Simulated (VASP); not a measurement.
# Sr(100): what the settings do to the level below the vacuum

How far does the level below the vacuum of Sr(100) depend on the numerical settings, and how far on the functional?

Method: PBEsol; plane waves and PAW (Sr_sv), in the first sound run; inputs show where later runs differ, in VASP 6.6.1.

## 1. Starting point

The cell holds 7 atoms: 7 Sr. Its edges and angles: a = 4.299 Å, b = 4.299 Å, c = 36.240 Å, α = 90.0°, β = 90.0°, γ = 90.0°. Vacuum lies along c.

As a file:

```cif
data_structure
_symmetry_space_group_name_H-M 'P 1'
_symmetry_Int_Tables_number 1
_cell_length_a 4.2992
_cell_length_b 4.2992
_cell_length_c 36.2400
_cell_angle_alpha 90.000
_cell_angle_beta 90.000
_cell_angle_gamma 90.000
_cell_volume 669.83
loop_
_atom_site_label
_atom_site_type_symbol
_atom_site_fract_x
_atom_site_fract_y
_atom_site_fract_z
_atom_site_occupancy
Sr1 Sr 0.00000 0.00000 0.24834 1
Sr2 Sr 0.50000 0.50000 0.33223 1
Sr3 Sr 0.00000 0.00000 0.41611 1
Sr4 Sr 0.50000 0.50000 0.50000 1
Sr5 Sr 0.00000 0.00000 0.58389 1
Sr6 Sr 0.50000 0.50000 0.66777 1
Sr7 Sr 0.00000 0.00000 0.75166 1
```

## 2. The base run

The base run sets the number that all others are held against.

INCAR

```
SYSTEM = Sr
PREC = Normal
ENCUT = 350
EDIFF = 1E-06
NELM = 120
ISMEAR = 1
SIGMA = 0.1
LREAL = .FALSE.
ALGO = Normal
GGA = PS
NBANDS = 43
LORBIT = 11
LWAVE = .FALSE.
LCHARG = .FALSE.
KPAR = 4
IDIPOL = 3
LDIPOL = .TRUE.
DIPOL = 0.5 0.5 0.5
LVHAR = .TRUE.
LVACPOTAV = .TRUE.
NEDOS = 1500
```

POSCAR

```
Sr
1.0
    4.2992092296      0.0000000000      0.0000000000
    0.0000000000      4.2992092296      0.0000000000
    0.0000000000      0.0000000000     36.2400000000
Sr
7
Direct
    0.0000000000      0.0000000000      0.2483443709
    0.5000000000      0.5000000000      0.3322295806
    0.0000000000      0.0000000000      0.4161147903
    0.5000000000      0.5000000000      0.5000000000
    0.0000000000      0.0000000000      0.5838852097
    0.5000000000      0.5000000000      0.6677704194
    0.0000000000      0.0000000000      0.7516556291
```

KPOINTS

```
Automatic mesh
0
Gamma
6 6 1
0 0 0
```

The projector-augmented-wave data sets are Sr_sv (PBE family, release 64).

The run is started by

```
$ mpirun -np 4 vasp_std
```

The program printed:

```text
[banner, memory and clock lines left out]
running    4 mpi-ranks, on    1 nodes
 distrk:  each k-point on    1 cores,    4 groups
 distr:  one band on    1 cores,    1 groups

 POSCAR found type information on POSCAR Sr
 POSCAR found :  1 types and       7 ions
|                                                                             |
|               ----> ADVICE to this user running VASP <----                  |
|                                                                             |
|     You enforced a specific xc type in the INCAR file but a different       |
|     [... a line on the potential file left out ...]
|     I HOPE YOU KNOW WHAT YOU ARE DOING!                                     |
|                                                                             |

 LDA part: xc-table for (Slater+PW92), standard interpolation
 POSCAR, INCAR and KPOINTS ok, starting setup
 FFT: planning ... GRIDC
 FFT: planning ... GRID_SOFT
 FFT: planning ... GRID
 WAVECAR not read
 entering main loop
       N       E                     dE             d eps       ncg     rms          rms(c)
DAV:   1     0.367994279291E+03    0.36799E+03   -0.27602E+04  1180   0.944E+02
DAV:   2     0.312542376772E+02   -0.33674E+03   -0.33160E+03   973   0.260E+02
DAV:   3    -0.713556300911E+01   -0.38390E+02   -0.38064E+02  1189   0.534E+01
DAV:   4    -0.123902448815E+02   -0.52547E+01   -0.52101E+01  1501   0.202E+01
DAV:   5    -0.126907851508E+02   -0.30054E+00   -0.29976E+00  1386   0.392E+00    0.323E+01
DAV:   6    -0.143128229364E+02   -0.16220E+01   -0.23816E+01  1317   0.983E+00    0.256E+01
DAV:   7    -0.203750400015E+02   -0.60622E+01   -0.11668E+02  1145   0.107E+01    0.333E+01
DAV:   8    -0.122771549003E+02    0.80979E+01   -0.45654E+01  1108   0.746E+00    0.104E+01
DAV:   9    -0.119961916494E+02    0.28096E+00   -0.43529E+00  1245   0.316E+00    0.557E+00
DAV:  10    -0.119432272201E+02    0.52964E-01   -0.55358E-01  1168   0.150E+00    0.405E+00
DAV:  11    -0.119266756620E+02    0.16552E-01   -0.44565E-02  1216   0.439E-01    0.349E+00
DAV:  12    -0.118748376943E+02    0.51838E-01   -0.11724E-01  1128   0.492E-01    0.177E+00
DAV:  13    -0.118586362701E+02    0.16201E-01   -0.82892E-02  1120   0.513E-01    0.500E-01
DAV:  14    -0.118596327912E+02   -0.99652E-03   -0.93784E-03  1304   0.184E-01    0.324E-01
DAV:  15    -0.118602229477E+02   -0.59016E-03   -0.41418E-03  1208   0.124E-01    0.167E-01
DAV:  16    -0.118607615906E+02   -0.53864E-03   -0.57720E-04  1189   0.459E-02    0.136E-01
DAV:  17    -0.118608399956E+02   -0.78405E-04   -0.25783E-04  1072   0.454E-02    0.459E-02
DAV:  18    -0.118610228091E+02   -0.18281E-03   -0.22379E-04  1184   0.328E-02    0.550E-02
DAV:  19    -0.118611144717E+02   -0.91663E-04   -0.10581E-04  1096   0.220E-02    0.174E-02
DAV:  20    -0.118612064709E+02   -0.91999E-04   -0.71676E-05   936   0.134E-02    0.137E-02
DAV:  21    -0.118612225424E+02   -0.16072E-04   -0.18436E-05   904   0.703E-03    0.141E-02
DAV:  22    -0.118612315500E+02   -0.90076E-05   -0.12416E-05   941   0.114E-02    0.172E-02
DAV:  23    -0.118612420450E+02   -0.10495E-04   -0.31928E-06   730   0.472E-03    0.182E-02
DAV:  24    -0.118612451977E+02   -0.31527E-05   -0.45527E-06   736   0.884E-03    0.348E-03
DAV:  25    -0.118612469776E+02   -0.17798E-05   -0.93568E-07   674   0.274E-03    0.503E-03
DAV:  26    -0.118612509118E+02   -0.39342E-05   -0.76500E-07   594   0.289E-03    0.244E-03
DAV:  27    -0.118612540065E+02   -0.30947E-05   -0.54219E-07   610   0.272E-03    0.639E-03
DAV:  28    -0.118612566031E+02   -0.25966E-05   -0.37465E-07   610   0.227E-03    0.310E-03
DAV:  29    -0.118612583311E+02   -0.17280E-05   -0.20166E-07   599   0.186E-03    0.143E-03
DAV:  30    -0.118612598449E+02   -0.15138E-05   -0.50774E-08   559   0.980E-04    0.592E-04
DAV:  31    -0.118612611757E+02   -0.13309E-05   -0.47228E-08   567   0.480E-04    0.583E-04
DAV:  32    -0.118612619864E+02   -0.81071E-06   -0.27861E-08   553   0.390E-04
|                                                                             |
|           W    W    AA    RRRRR   N    N  II  N    N   GGGG   !!!           |
|           W    W   A  A   R    R  NN   N  II  NN   N  G    G  !!!           |
|           W    W  A    A  R    R  N N  N  II  N N  N  G       !!!           |
|           W WW W  AAAAAA  RRRRR   N  N N  II  N  N N  G  GGG   !            |
|           WW  WW  A    A  R   R   N   NN  II  N   NN  G    G                |
|           W    W  A    A  R    R  N    N  II  N    N   GGGG   !!!           |
|                                                                             |
|     Did not find any points to average over, which means that no vacuum     |
|     field-free region was found. Please increase the size of  your cell     |
|     in the dimension of the dipole correction to obtain accurate            |
|     workfunction values.                                                    |
|                                                                             |

   1 F= -.11861262E+02 E0= -.11856952E+02  d E =-.129309E-01
```

The job ended after 32 s (4 MPI ranks of Intel Xeon 6975P-C (Granite Rapids), shared host; peak memory 1.3 GiB).

The logs omit lines about the potential files and the build; timing stands in the text.

Parts of OUTCAR (step 2):

```text
ion  position               nearest neighbor table
   1  0.000  0.000  0.248-   2 4.30   2 4.30   2 4.30   2 4.30
   2  0.500  0.500  0.332-   1 4.30   3 4.30   1 4.30   3 4.30   1 4.30   3 4.30   1 4.30   3 4.30

  LATTYP: Found a simple tetragonal cell.
 ALAT       =     4.2992092296
 C/A-ratio  =     8.4294571547

 Subroutine GETGRP returns: Found 16 space group operations
 (whereof 16 operations were pure point group operations)

The static configuration has the point symmetry D_4h.

 Found     10 irreducible k-points:

   k-points           NKPTS =     10   k-points in BZ     NKDIM =     10   number of bands    NBANDS=     43

   dimension x,y,z NGX =    20 NGY =   20 NGZ =  168
   dimension x,y,z NGXF=    40 NGYF=   40 NGZF=  336

   ENCUT  =  350.0 eV  25.72 Ry    5.07 a.u.   6.56  6.56 55.28*2*pi/ulx,y,z

   NELECT =      70.0000    total number of electrons

 k-points in reciprocal lattice and weights: Automatic mesh
   0.00000000  0.00000000  0.00000000       0.028
   0.16666667  0.00000000  0.00000000       0.111
   0.33333333  0.00000000  0.00000000       0.111
   0.50000000  0.00000000  0.00000000       0.056
   0.16666667  0.16666667  0.00000000       0.111
   0.33333333  0.16666667  0.00000000       0.222
   0.50000000  0.16666667  0.00000000       0.111
   0.33333333  0.33333333  0.00000000       0.111
   0.50000000  0.33333333  0.00000000       0.111
   0.50000000  0.50000000  0.00000000       0.028

 dipolmoment           0.000000      0.000000     -0.000000 electrons x Angstroem

 average (electrostatic) potential at core
       1 -43.0403       2 -42.4418       3 -42.4685       4 -42.4483       5 -42.4685
       6 -42.4418       7 -43.0403

 E-fermi :  -0.1091

 k-point     1 :       0.0000    0.0000    0.0000
  band No.  band energies     occupation
    ...
     31      -3.0726      2.00000
     32      -2.5686      2.00000
     33      -1.9754      2.00000
     34      -1.3829      2.00000
     35      -0.9216      2.00000
     36       0.2646     -0.00000
     37       0.2934     -0.00000
     38       0.2939     -0.00000
     39       0.3550     -0.00000
     40       0.5598     -0.00000
    ...

 k-point     2 :       0.1667    0.0000    0.0000
  band No.  band energies     occupation
    ...
     31      -2.8075      2.00000
     32      -2.3178      2.00000
     33      -1.7366      2.00000
     34      -1.1467      2.00000
     35      -0.6754      2.00000
     36       0.2413     -0.00001
     37       0.3172     -0.00000
     38       0.3997     -0.00000
     39       0.4121     -0.00000
     40       0.5163     -0.00000
    ...

 k-point     3 :       0.3333    0.0000    0.0000
  band No.  band energies     occupation
    ...
     32      -1.6865      2.00000
     33      -1.1896      2.00000
     34      -0.6757      2.00000
     35      -0.3252      2.00919
     36      -0.0889      0.66557
     37      -0.0653      0.33230
     38       0.0940     -0.01448
     39       0.3316     -0.00000
     40       0.5116     -0.00000
     41       0.5891     -0.00000
    ...

  Total       -2.5145039     -2.5145039     -2.3707310      0.0000000      0.0000000      0.0000000
  in kB       -6.0144726     -6.0144726     -5.6705802      0.0000000      0.0000000      0.0000000
  external PRESSURE =      -5.8998418 kB  Pullay stress =       0.0000000 kB

  energy-cutoff  :      350.00
  volume of cell :      669.83
      direct lattice vectors                 reciprocal lattice vectors
     4.299209230  0.000000000  0.000000000     0.232600915  0.000000000  0.000000000
     0.000000000  4.299209230  0.000000000     0.000000000  0.232600915  0.000000000
     0.000000000  0.000000000 36.240000000     0.000000000  0.000000000  0.027593819

 POSITION                                       TOTAL-FORCE (eV/Angst)
 -----------------------------------------------------------------------------------
      0.00000      0.00000      9.00000         0.000000     -0.000000      0.155141
      2.14960      2.14960     12.04000         0.000000      0.000000     -0.050542
      0.00000      0.00000     15.08000        -0.000000     -0.000000      0.019811
      2.14960      2.14960     18.12000         0.000000     -0.000000      0.000000
      0.00000      0.00000     21.16000         0.000000     -0.000000     -0.019811
      2.14960      2.14960     24.20000         0.000000      0.000000      0.050542
      0.00000      0.00000     27.24000         0.000000     -0.000000     -0.155141
 -----------------------------------------------------------------------------------
    total drift:                                0.000000      0.000000      0.000000

  FREE ENERGIE OF THE ION-ELECTRON SYSTEM (eV)
  ---------------------------------------------------
  free  energy   TOTEN  =       -11.8612619864 eV

  energy  without entropy=      -11.8483310654  energy(sigma->0) =      -11.85695168

 vacuum level on the upper side and lower side of the slab         2.396         2.396

 total charge
# of ion       s       p       d       tot
------------------------------------------
    1        2.073   5.665   0.105   7.843
    2        2.062   5.678   0.131   7.871
    3        2.063   5.680   0.126   7.869
    4        2.063   5.678   0.130   7.870
    5        2.063   5.680   0.126   7.869
    6        2.062   5.678   0.131   7.871
    7        2.073   5.665   0.105   7.843
--------------------------------------------------
tot         14.458  39.724   0.853  55.035

[... 3 further parts left out ...]
```

The PAW data sets were made with PBE, which is usual practice but a small mismatch for other functionals.

Numbers from this step:

```
electronic cycles                               : 32
electrons                                       : 70
free energy (TOTEN)                             : -11.86 eV
energy at zero smearing                         : -11.86 eV
Fermi energy                                    : -0.1091 eV
labelled metallic, from the levels on this mesh : yes
dipole moment                                   : 0, 0, 0 e·Å
vacuum levels                                   : 2.396, 2.396 eV
work functions of the upper and lower face      : 2.505, 2.505 eV
highest filled level below the vacuum           : 2.505 eV
```

The planar average of the electrostatic potential oscillates, so the rows of the table below give means over windows of 3.02 Å about each position, cut where the curve ends. Its maxima inside the range that stand out by 2 % of the span (Å: eV): 10.6: 0.849, 13.6: 0.780, 16.6: 0.845, 19.6: 0.845, 22.6: 0.780, 25.7: 0.849. Its minima: 9.0: -4.12, 12.1: -3.74, 15.1: -3.76, 18.1: -3.77, 21.1: -3.76, 24.2: -3.74, 27.3: -4.12.

Zero at the Fermi level. Table of planar average of the electrostatic potential by height; means over each step:

```tsv
height (Å)	planar average of the electrostatic potential (eV)
1.51	2.51
4.53	2.48
7.55	-0.0515
10.57	-1.45
13.59	-1.43
16.61	-1.40
19.63	-1.40
22.65	-1.43
25.67	-1.45
28.69	-0.0515
31.71	2.48
34.73	2.51
```

Density of states in the PAW spheres, an atom over height of the layer and energy from the Fermi level.

Values in states/eV, 22 rows by 7 columns, each cell a mean:
```
0.70 0.55 0.48 0.52 0.48 0.55 0.70
0.25 0.28 0.27 0.23 0.27 0.28 0.25
0.14 0.16 0.15 0.16 0.15 0.16 0.14
0.14 0.14 0.15 0.15 0.15 0.14 0.14
0.14 0.16 0.15 0.14 0.15 0.16 0.14
0.06 0.06 0.06 0.07 0.06 0.06 0.06
0.06 0.05 0.05 0.05 0.05 0.05 0.06
0.04 0.05 0.05 0.05 0.05 0.05 0.04
0.03 0.03 0.02 0.03 0.02 0.03 0.03
0.01 0.02 0.02 0.02 0.02 0.02 0.01
0.00 0.01 0.01 0.01 0.01 0.01 0.00
0.00 0.00 0.00 0.00 0.00 0.00 0.00
0.00 0.00 0.00 0.00 0.00 0.00 0.00
0.00 0.00 0.00 0.00 0.00 0.00 0.00
0.00 0.00 0.00 0.00 0.00 0.00 0.00
0.00 0.00 0.00 0.00 0.00 0.00 0.00
0.00 0.00 0.00 0.00 0.00 0.00 0.00
0.00 0.00 0.00 0.00 0.00 0.00 0.00
0.00 0.00 0.00 0.00 0.00 0.00 0.00
0.00 0.00 0.00 0.00 0.00 0.00 0.00
0.00 0.00 0.00 0.00 0.00 0.00 0.00
0.00 0.00 0.00 0.00 0.00 0.00 0.00
```
Columns: height of the layer (Å) from 9 to 27.2; rows upwards: energy from the Fermi level (eV) from -7.9 to 0.5.

Force by atom:

```tsv
atom	x (eV/Å)	y (eV/Å)	z (eV/Å)	size
Sr1	0.000	0.000	0.155	0.155
Sr2	0.000	0.000	-0.051	0.051
Sr3	0.000	0.000	0.020	0.020
Sr4	0.000	0.000	0.000	0.000
Sr5	0.000	0.000	-0.020	0.020
Sr6	0.000	0.000	0.051	0.051
Sr7	0.000	0.000	-0.155	0.155
```

The highest filled level lies 2.51 eV below the vacuum at the upper face.

Only the dipole across the slab is computed (IDIPOL = 3); zeros along the plane are no results.

The map of layer states is cut here 0.5 eV above the Fermi level, so it leaves out the states above that.

(Part 1 of 5 ends here.)

[Lines on the potential files, build, host, timing and source positions are cut from VASP's logs without a mark.]

[Logs are printed without paths, hosts, clocks, repeated set-up lines and the standing remarks that a program may print on its own settings, such as how far it seeks lower states.]

[Hosts, paths, dates, database ids (printed as entryN), source tags and the programs' standing remarks are cut or masked in the printed files.]

[Runs that stopped without an error message from VASP are left out.]

[In band tables of VASP the shares of atoms and orbitals are scaled to a sum of 1 inside the atoms' spheres.]
